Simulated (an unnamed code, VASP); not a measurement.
## MnAs in two plane-wave programs

One calculation is typed for both programs; each brings its own data sets. How far apart do they land? The structure shown comes from an earlier run, which isn't shown and may have moved the atoms alone.

Method: plane waves, with VASP 6.6.1 beside it; LDA, in the unnamed code.

## (1) The starting structure

Symmetry: P6_3/mmc, No. 194, hexagonal system. The conventional cell has a = 3.300 Å, b = 3.300 Å, c = 5.557 Å, α = 90.00°, β = 90.00°, γ = 120.00°. Mn has 6 As at 2.36 Å nearest. Nearest to As lie 6 Mn at 2.36 Å. Farther neighbours are not listed.

## (2) the unnamed code: elastic constants, LDA

The unnamed code runs on its default PAW (the set named soft_2) files.

Elastic constants are differences of stresses under small strains, so they test the stress and the mesh.

input.yaml reads:

```yaml
crystal:
  lattice:
    - [3.3003413351, 0.0, 0.0]
    - [-1.6501706675, 2.8581794373, 0.0]
    - [0.0, 0.0, 5.5570122622]
  atoms:
    - { symbol: Mn, position: [0.0, 0.0, 0.0] }
    - { symbol: Mn, position: [0.0, 0.0, 0.5] }
    - { symbol: As, position: [0.6666666667, 0.3333333333, 0.75] }
    - { symbol: As, position: [0.3333333333, 0.6666666667, 0.25] }
kpoints:
  mp_grid: { grid: [12, 12, 8] }
hamiltonian:
  xc: lda
scf:
  occupations: { method: methfessel_paxton, width: 0.25 }
output:
  forces: true
  stress: true
  eigenvalues: true
elastic:
  mode: relaxed_ion
  stencil: two_point
  amplitude: 0.01
```

On the command line:

```bash
dft run input.yaml --threads 4 --pin off --max-ram 16384MiB --backend cpu --events-out ev --progress --plain --runs-dir out
```

Numbers of over 12 decimals in the logs are rounded to 6 here.

What it wrote:

```text
Engine: dft, aarch64-unknown-linux-gnu
Pseudopotentials: kind: paw
Pseudopotential: Mn, paw, valence charge 15, recommended cutoff 420 eV (normal), Mn.paw
Pseudopotential: As, paw, valence charge 15, recommended cutoff 420 eV (normal), As.paw
Functional definition: SPW92
  exchange = slater_x
  correlation = pw_c
Crystal: 4 atoms, lattice volume = 52.419 Å³
Basis set: ecut = 420 eV, 1051 PW (Γ)
Bands: 36, of which v1, the nominal top of the filled ones, is band 30 counted from 1 (29 counted from 0)
Symmetry: 24 space group operations
Space group: P63/mmc (ITA 194), of the structure as read, at distance tolerance 3.7e-5 Å
k-points: 95 of 1152
Non-local potential: Mn, projectors of the file, l = 0: 3, l = 1: 2, l = 2: 3, l = 3: 1
Non-local potential: As, projectors of the file, l = 0: 2, l = 1: 2, l = 2: 3, l = 3: 1
PAW form: soft (Blöchl's): semilocal exchange-correlation on the pseudo side does not see the compensation charge
PAW frozen core: Mn, regenerated for the run's functional, and the local potential with it (the file was generated under x = pbe(κ = 0.804, μ = 0.219515), c = pbe(β = 0.066725))
PAW frozen core: As, regenerated for the run's functional, and the local potential with it (the file was generated under x = pbe(κ = 0.804, μ = 0.219515), c = pbe(β = 0.066725))
PAW one-centre angular grid: Mn, 590 points (default); XC on 64 Gauss nodes
PAW one-centre angular grid: As, 590 points (default); XC on 64 Gauss nodes
Initial density: superposition of atomic densities (neutral atoms: chi_scale 0, normalization atom), corrected by the library's trained network
Initial wavefunctions: pseudopotential atomic-orbital guess
Functional: x = slater, c = lda
SCF iter   1: F=—  HF=-17230.410067 eV  |F-HF|=—  |Δ(HF+E_count)|=         —  Δρ=9.62e-3  dr2=2.03e-2  ethr=1.77e-3  ⟨swp⟩=4.9  Hψ=11181  notcnv=0
preconditioner: auto → Kerker (q_TF=auto, 2.790 Å⁻¹)  [metal: Δε(μ)=0.031 eV  Ē_g=6.413 eV  σ=0.250 eV  W_gap=0.11  n_scr=22 (ndim 8)  ℏωp=25.1 eV  f_vac=0.000  D(μ)=6.16/eV (n_scr^D=98)]
SCF iter   2: F=—  HF=-17230.405638 eV  |F-HF|=—  |Δ(HF+E_count)|=   4.43e-3  S|Δr|=    0.00e0  Δρ=4.03e-3  dr2=4.18e-3  ethr=3.39e-5  ⟨swp⟩=2.3  Hψ=6667  notcnv=0
SCF iter   3: F=—  HF=-17230.404839 eV  |F-HF|=—  |Δ(HF+E_count)|=   7.99e-4  S|Δr|=    0.00e0  Δρ=1.16e-3  dr2=4.19e-4  ethr=6.97e-6  ⟨swp⟩=1.1  Hψ=3426  notcnv=0
SCF iter   4: F=—  HF=-17230.404705 eV  |F-HF|=—  |Δ(HF+E_count)|=   1.34e-4  S|Δr|=    0.00e0  Δρ=3.10e-4  dr2=4.55e-5  ethr=6.99e-7  ⟨swp⟩=2.7  Hψ=5987  notcnv=0
SCF iter   5: F=—  HF=-17230.404695 eV  |F-HF|=—  |Δ(HF+E_count)|=   9.91e-6  S|Δr|=    0.00e0  Δρ=8.28e-5  dr2=3.35e-6  ethr=7.58e-8  ⟨swp⟩=2.1  Hψ=4858  notcnv=0
SCF iter   6: F=—  HF=-17230.404690 eV  |F-HF|=—  |Δ(HF+E_count)|=   5.65e-6  S|Δr|=    0.00e0  Δρ=2.64e-5  dr2=2.67e-7  ethr=5.58e-9  ⟨swp⟩=2.2  Hψ=5713  notcnv=0
SCF iter   7: F=—  HF=-17230.404690 eV  |F-HF|=—  |Δ(HF+E_count)|=   8.26e-9  S|Δr|=    0.00e0  Δρ=1.37e-5  dr2=5.62e-8  ethr=4.45e-10  ⟨swp⟩=2.0  Hψ=5003  notcnv=0
SCF iter   8: F=—  HF=-17230.404690 eV  |F-HF|=—  |Δ(HF+E_count)|=   2.16e-8  S|Δr|=    0.00e0  Δρ=3.67e-6  dr2=5.40e-9  ethr=9.37e-11  ⟨swp⟩=2.0  Hψ=5478  notcnv=0
SCF iter   9: F=—  HF=-17230.404690 eV  |F-HF|=—  |Δ(HF+E_count)|=   1.57e-9  S|Δr|=    0.00e0  Δρ=1.35e-6  dr2=1.05e-9  ethr=9.00e-12  ⟨swp⟩=2.0  Hψ=5522  notcnv=0
SCF iter  10: F=—  HF=-17230.404690 eV  |F-HF|=—  |Δ(HF+E_count)|=  1.60e-10  S|Δr|=    0.00e0  Δρ=2.63e-7  dr2=4.49e-11  ethr=1.75e-12  ⟨swp⟩=1.8  Hψ=3924  notcnv=0
[...]
SCF 1 converged in 13 iterations: F = -17230.404690 eV  dr2 = 5.05e-14
  greatest PAW one-centre occupation: 1.001 electrons in one spin orbital (limit 2), on the Mn atom at site 1 (counted from 0), in its partial waves of l = 1
Crystal: 4 atoms, lattice volume = 51.895 Å³
Basis set: ecut = 420 eV, 1043 PW (Γ)
Symmetry: 8 space group operations
k-points: 215 of 1152
Initial density: handed on by an earlier stage of this run
Initial wavefunctions: pseudopotential atomic-orbital guess (no wavefunctions were taken with the density)
[...]
SCF 20 converged in 8 iterations: F = -17230.401708 eV  dr2 = 3.26e-14
relax step   2: F+E_penalty+E_count = -17230.40170805 eV  Δ(F+E_penalty+E_count) = -5.489e-7 eV  max|allowed force component| = 2.226e-4 eV/Å  Δτ_max = 0.0002 Å  (8 SCF iters, accepted)
[...]
SCF iter   2: F=—  HF=-17230.401708 eV  |F-HF|=—  |Δ(HF+E_count)|=   1.62e-9  S|Δr|=    0.00e0  Δρ=5.02e-6  dr2=2.20e-8  ethr=2.11e-11  ⟨swp⟩=1.0  Hψ=14080  notcnv=0
SCF iter   3: F=—  HF=-17230.401708 eV  |F-HF|=—  |Δ(HF+E_count)|=  4.69e-10  S|Δr|=    0.00e0  Δρ=2.05e-6  dr2=3.76e-9  ethr=2.11e-11  ⟨swp⟩=1.0  Hψ=11506  notcnv=0
SCF iter   4: F=—  HF=-17230.401708 eV  |F-HF|=—  |Δ(HF+E_count)|=  6.55e-11  S|Δr|=    0.00e0  Δρ=3.27e-7  dr2=2.05e-11  ethr=6.26e-12  ⟨swp⟩=1.0  Hψ=11506  notcnv=0
SCF iter   5: F=—  HF=-17230.401708 eV  |F-HF|=—  |Δ(HF+E_count)|=  7.28e-12  S|Δr|=    0.00e0  Δρ=5.33e-8  dr2=9.19e-13  ethr=3.42e-14 (applied; sched 1.00e-12)  ⟨swp⟩=2.0  Hψ=14525  notcnv=0
SCF iter   6: F=—  HF=-17230.401708 eV  |F-HF|=—  |Δ(HF+E_count)|=    0.00e0  S|Δr|=    0.00e0  Δρ=3.59e-8  dr2=9.76e-13  ethr=1.00e-12  ⟨swp⟩=4.6  Hψ=42876  notcnv=0
SCF iter   7: F=—  HF=-17230.401708 eV  |F-HF|=—  |Δ(HF+E_count)|=    0.00e0  S|Δr|=    0.00e0  Δρ=2.25e-8  dr2=3.83e-13  ethr=1.63e-15 (applied; sched 1.00e-12)  ⟨swp⟩=1.0  Hψ=11506  notcnv=0
SCF iter   8: F=-17230.401708 eV  HF=-17230.401708 eV  |F-HF|=3.64e-12  |Δ(HF+E_count)|=  3.64e-12  S|Δr|=    0.00e0  Δρ=1.66e-9  dr2=1.28e-15  ethr=1.00e-12  ⟨swp⟩=2.1  Hψ=33996  notcnv=0
SCF 21 converged in 8 iterations: F = -17230.401708 eV  dr2 = 1.28e-15
relax step   3: F+E_penalty+E_count = -17230.40170806 eV  Δ(F+E_penalty+E_count) = -3.136e-9 eV  max|allowed force component| = 3.055e-5 eV/Å  Δτ_max = 0.0000 Å  (8 SCF iters, accepted)
iter 1 solved again at ethr=1.00e-12 eV; its pass at ethr=3.10e-3 eV (dr2=1.40e-13 eV) is discarded
SCF iter   1: F=—  HF=-17230.401708 eV  |F-HF|=—  |Δ(HF+E_count)|=         —  Δρ=1.67e-9  dr2=1.28e-15  ethr=1.00e-12  ⟨swp⟩=2.6  Hψ=46711  notcnv=0
SCF iter   2: F=-17230.401708 eV  HF=-17230.401708 eV  |F-HF|=7.28e-12  |Δ(HF+E_count)|=    0.00e0  S|Δr|=    0.00e0  Δρ=5.88e-10  dr2=1.95e-16  ethr=1.00e-12  ⟨swp⟩=4.5  Hψ=41799  notcnv=0
SCF 22 converged in 2 iterations: F = -17230.401708 eV  dr2 = 1.95e-16
SCF converged after 13 iterations
Stability not checked: this state was not tested for a lower state beside it, because cold or Methfessel-Paxton smearing, or corrected tetrahedra, fill the levels in a way that the test cannot read (fill_not_monotonic; see scf.lower_state_search)
Free energy (F): -17230.404690 eV
Harris-Foulkes:  -17230.404690 eV  (|F-HF|=3.64e-12)
Internal energy: -17230.393276 eV  (E = F + TS)
E sigma→0 (E₀):  -17230.401836 eV
Entropy (-TS):   -0.011413 eV (-2.853 meV/atom)
Fermi energy:    17.524804 eV
--- Per-component energies (eV) ---
  E_band       = -659.774837
  E_kinetic    = 840.539142
  E_local      = -6124.171187  (includes V_loc(G=0)·N_el)
  E_nonlocal   = -836.953249
  E_hartree    = 3036.931776
  E_xc         = -391.636622
  E_vxc        = -460.188767  (∫ρ·V_xc dr)
  E_paw        = -5997.113302  (= ΣΔE_a)
  E_vpaw       = -152.864307  (= ΣTr[D̂ρ^β])
  E_aug_tail   = -0.000006  (compensation charges beyond the density's cutoff)
  E_ewald      = -7762.908195
  E_core_change = 4.918366  (= ΣΔE_core)
  E_smearing   = -0.011413  (= −TS)
  E_closure    = -0.000000  (closes the sum)
  Σ components = -17230.404690   (vs F -17230.404690, Δ=0.00e0)
--- Forces (eV/Å), atoms counted from 1 ---
  atom   1  Mn    -0.00000000     0.00000000    -0.00000000
  atom   2  Mn    -0.00000000     0.00000000     0.00000000
  atom   3  As    -0.00000000     0.00000000     0.00000000
  atom   4  As     0.00000000    -0.00000000     0.00000000
  max |Σ_I F_I| component: 2.31e-18 eV/Å
--- Stress (GPa, compression-positive) ---
       -0.001282       0.000000       0.000000
        0.000000      -0.001282       0.000000
        0.000000       0.000000      -0.000887
  P = ⅓ Tr σ = -0.0012 GPa (-0.012 kbar)
--- Band table (eV; the first three rows and the last of 95) ---
  k-point 0: bands = [... 26 lower, 16.2211, 16.2211, 17.3890, 17.3890, 18.7251, 18.9971, 19.3651, 19.3651, ... 2 higher]
  k-point 1: bands = [... 26 lower, 16.1021, 16.1021, 17.2790, 17.2790, 18.6111, 18.7225, 19.6237, 19.6237, ... 2 higher]
  k-point 2: bands = [... 26 lower, 16.2078, 16.2078, 17.0590, 17.0590, 18.1550, 18.3230, 20.2218, 20.2218, ... 2 higher]
  k-point 94: bands = [... 26 lower, 16.4364, 16.4364, 17.0666, 17.0666, 18.0468, 18.0468, 18.2503, 18.2503, ... 2 higher]
--- Elastic constants: 3 strain directions × 2 members + reference (group order 24) ---
  dense FFT box of the reference and of every strained cell: 24×24×40
  strains applied: 11, 33, 23; error gains: componentwise 1.00 (the most a stress slope's error grows in a printed constant), spectral 1.41 (1 for all six strains in a standard setting)
  C = ∂σ_k/∂η_j (tension-positive GPa; Voigt order 11 22 33 23 13 12):
       184.601    197.241    173.319      0.000      0.000      0.000
       197.241    184.601    173.319      0.000      0.000      0.000
       172.845    172.845    327.628      0.000      0.000      0.000
         0.000      0.000      0.000    182.025     -0.000      0.000
         0.000      0.000      0.000      0.000    182.025      0.000
         0.000     -0.000     -0.000      0.000      0.000     -6.320
  reference stress σ⁰ (GPa):      0.001      0.001      0.001     -0.000     -0.000     -0.000
  C* (energy form; C + prestress term) asymmetry max|C*_kj − C*_jk| = 4.741e-1 GPa — a small one proves nothing (zero by symmetry where the batch's group is 432, −43m or m−3m); a large one is finite-difference/SCF noise where every solve meets its electron count
  moduli (Voigt/Reuss/Hill, GPa): K = 198.18/189.08/193.63   G = 81.77/-17.41/32.18   E = 91.48   ν = 0.421
  mechanically stable: NO (min eigenvalue of sym C = -12.64 GPa)
  strain η (Voigt 11):  stress-route row diagonal C_11 = 184.60 GPa, energy-path curvature d²(F+E_count+ΔE)/dδ²/Ω₀ = 184.39 GPa
         δ    σ_11 (GPa)             F (eV)   n_scf  n_hpsi   n_pw
    -1.000e-2      -1.8657      -17230.4016554       2   63579   1043   relax 5 steps, max|allowed force component| 7.44e-8 eV/Å
     1.000e-2       1.8263      -17230.4016900       2   62937   1065   relax 4 steps, max|allowed force component| 6.80e-8 eV/Å
  strain η (Voigt 33):  stress-route row diagonal C_33 = 327.63 GPa, energy-path curvature d²(F+E_count+ΔE)/dδ²/Ω₀ = 327.89 GPa
         δ    σ_33 (GPa)             F (eV)   n_scf  n_hpsi   n_pw
    -1.000e-2      -3.3260      -17230.3992740      13   85259   1050   relax 0 steps, max|allowed force component| 2.31e-17 eV/Å
     1.000e-2       3.2266      -17230.3993678      10   67302   1063   relax 0 steps, max|allowed force component| 1.27e-17 eV/Å
  strain η (Voigt 23):  stress-route row diagonal C_44 = 182.02 GPa, energy-path curvature d²(F+E_count+ΔE)/dδ²/Ω₀ = 182.06 GPa
         δ    σ_23 (GPa)             F (eV)   n_scf  n_hpsi   n_pw
    -1.000e-2      -1.8202      -17230.4017081       2   94632   1052   relax 3 steps, max|allowed force component| 7.05e-6 eV/Å
     1.000e-2       1.8202      -17230.4017081       2   94272   1052   relax 3 steps, max|allowed force component| 3.06e-5 eV/Å
```

It took 2 min on 4 threads of Arm Neoverse V1, shared host; peak memory 0.77 GiB.

In the SCF lines HF is the Harris–Foulkes energy and dr2 the Hartree energy of the density residual, in eV; the loop may stop once dr2 is under the threshold and the program's other checks hold. Hψ counts applications of the Hamiltonian.

## Going back: a magnet run without spin

The run discussed here is from a later part, so its input isn't shown above.

VASP's elastic run of MnAs at LDA doesn't set ISPIN = 2, so it can't form moments, though the compound is magnetic. Moments change the bonding and the volume, so the run describes another state than the material's, and VASP doesn't warn of that. The tensor has a negative eigenvalue, which would make the crystal mechanically unstable.

Below, "first run" is VASP's elastic run of MnAs at LDA. The reruns start from parallel moments, and test the mesh too. The cell needs mending first: a single point on a 16×16×10 mesh with the new setting shows a stress of up to 5.3 GPa on it. It is relaxed there (ISIF = 3; on 8 ranks, 3 runs), which takes its volume from 13.10 to 13.85 Å³ an atom, and the series runs on that cell. The relaxation frees the cell's shape and the atoms too, within their symmetry. So the new constants are those of the relaxed structure (space group No. 194), which lies 0.022 eV an atom below the first run's on that mesh, and needn't be the material's lowest. Changes from the first run's INCAR to the rerun's:

```diff
-NBANDS = 24
+NBANDS = 32
-KPAR = 2
+ISPIN = 2
+MAGMOM = 2*4 2*0
+LMAXMIX = 4
```

The rerun's KPOINTS:

```
Automatic mesh
0
Gamma
26 26 16
0 0 0
```

KPAR sets how the ranks divide the work, and VASP may round the number of bands up to suit it. The runs side by side:

| run | k mesh | ISPIN | volume (Å³/atom) | C33 (GPa) | C12 (GPa) | C13 (GPa) | C66 (GPa) |
| --- | --- | --- | --- | --- | --- | --- | --- |
| first run | 12×12×8 | 1 | 13.10 | 333.1 | 201.0 | 175.8 | -5.7 |
| the same again | 12×12×8 | 1 | 13.10 | 333.1 | 201.0 | 175.8 | -5.7 |
| test | 18×18×10 | 2 | 13.85 | 222.2 | 109.4 | 117.9 | 33.1 |
| test | 22×22×12 | 2 | 13.85 | 222.6 | 109.7 | 118.0 | 33.3 |
| rerun | 26×26×16 | 2 | 13.85 | 222.3 | 109.6 | 117.9 | 33.3 |

The last three rows agree within 0.4 GPa, so the tabulated values have converged to about that. The first run was on 2 MPI ranks of Intel Xeon Platinum 8581C at 2.30GHz (Emerald Rapids), shared host. The later ones used another build of VASP 6.6.1, on AMD EPYC (Zen 3 and Zen 4) in virtual machines on shared hosts.

C33 goes from 333.1 to 222.3 GPa (-33.3 %), C12 goes from 201.0 to 109.6 GPa (-45.5 %), C13 goes from 175.8 to 117.9 GPa (-32.9 %) and C66 goes from -5.7 to 33.3 GPa. The rerun's tensor is that of a stable crystal, so the instability came from the set-up. The first constants, modes and cell are no properties of MnAs. The unnamed code's run of that pair had the same setting and wasn't repeated, so the pair only shows how the two programs differ on such a set-up.

(Continued in part 2 of 2.)

[Lines on the potential files, build, host, timing and source positions are cut from VASP's logs without a mark.]

[Logs are printed without paths, hosts, clocks, repeated set-up lines and the standing remarks that a program may print on its own settings, such as how far it seeks lower states.]

[Hosts, paths, dates, database ids (printed as entryN), source tags and the programs' standing remarks are cut or masked in the printed files.]

[VASP runs that did not converge can be left out without a line of their own.]
